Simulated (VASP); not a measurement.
ZnCd3Se3S:

```
Zn Cd Se S
1.0
     4.29642    2.47561    3.49752
    -4.15107    2.39098    3.37877
    -0.00062   -4.96952    3.51130
Zn Cd Se S
1 3 3 1
Cartesian
  0.1509 -0.1309 10.2943
  -1.9204 1.0986 6.9412
  2.1672 1.0862 6.9734
  -0.0227 2.4456 3.5473
  -2.1441 1.1999 4.2482
  2.2275 1.2775 4.3155
  -0.0016 -2.6391 4.2487
  0.1609 -0.0631 7.9028
```

The cell was built by a generator and needn't be a form met in nature.

```yaml
Program: VASP 6.6.1
Task: relaxation of cell and atoms
Functional: PBE
Potentials_or_basis: VASP PAW PBE potentials, release 64 (Zn, Cd, Se, S)
Cutoff: 520 eV
k_mesh: 3 × 3 × 3
Occupations: gaussian, width 0.05 eV
Spin: no spin polarisation
```

At the start: pressure 0.6 GPa; volume 27.06 Å³/atom.

Task: Where does the relaxation end?

Result: Over 13 steps the energy falls by 15.4 meV/atom and the volume is 27.24 Å³/atom (+0.7 %); space group R3 (No. 146, to 0.05 Å).

The path:
| step | energy change (eV) | largest force (eV/Å) | pressure (GPa) | volume (Å³) |
| --- | --- | --- | --- | --- |
| 1 | 0.0000 | 0.7279 | 0.58 | 216.44 |
| 2 | -0.0810 | 0.3464 | -0.37 | 219.52 |
| 3 | -0.0879 | 0.2473 | -0.56 | 220.65 |
| 4 | -0.1121 | 0.1150 | -0.01 | 218.05 |
| 5 | -0.1157 | 0.0638 | 0.19 | 216.93 |
| 6 | -0.1158 | 0.0759 | 0.31 | 216.54 |
| 7 | -0.1199 | 0.0726 | 0.04 | 217.82 |
| 8 | -0.1200 | 0.0903 | -0.07 | 218.18 |
| 9 | -0.1217 | 0.0551 | -0.06 | 218.13 |
| 10 | -0.1221 | 0.0387 | -0.05 | 218.10 |
| 11 | -0.1221 | 0.0737 | -0.04 | 218.04 |
| 12 | -0.1222 | 0.0498 | -0.02 | 218.08 |
| 13 | -0.1228 | 0.0274 | 0.00 | 217.94 |

Final structure:
```
Zn Cd Se S
1.0
     4.26539    2.46154    3.46771
    -4.25624    2.46136    3.45909
     0.00352   -4.92311    3.46303
Zn Cd Se S
1 3 3 1
Cartesian
  0.0001 -0.0187 10.3134
  -2.0710 1.1931 6.9748
  2.1045 1.1728 6.9451
  -0.0460 2.4894 3.5036
  -2.2627 1.2527 4.2998
  2.2143 1.2842 4.2780
  0.0044 -2.6074 4.2935
  0.0099 -0.0223 7.9225
```

Time and hardware: the PBE cell relaxation behind this (8 atoms in its input) took 5.3 min of wall time on one MPI rank of AMD EPYC 9R45 (Zen 5). The command was `mpirun -np 1 vasp_std > vasp.out`. The host was shared with other jobs, which can slow a run.

A closer look at the VASP input:

The output of the VASP run above holds a warning:

```
You have a (more or less) 'small supercell' and for smaller cells
it is recommended to use the reciprocal-space projection scheme!
The real-space optimization is not efficient for small cells and it
is also less accurate ...
Therefore, set LREAL=.FALSE. in the INCAR file.
```

LREAL = Auto evaluates the projectors on a real-space grid. That approximation is meant to save time in large cells, and LREAL = .FALSE. avoids its error.

The run was repeated with this line in the INCAR, all else as before:

```
LREAL = .FALSE.
```

The warning no longer appears.

|  | first run | second run |
| --- | --- | --- |
| relaxed volume per atom (Å³) | 27.24 | 27.25 |

Here the values hardly move, which could only be known by checking.

Both runs used VASP 6.6.1, the later one in a build with local bug fixes. The second took 8.8 min on one core of an Intel Xeon Platinum 8259CL, on a shared host.
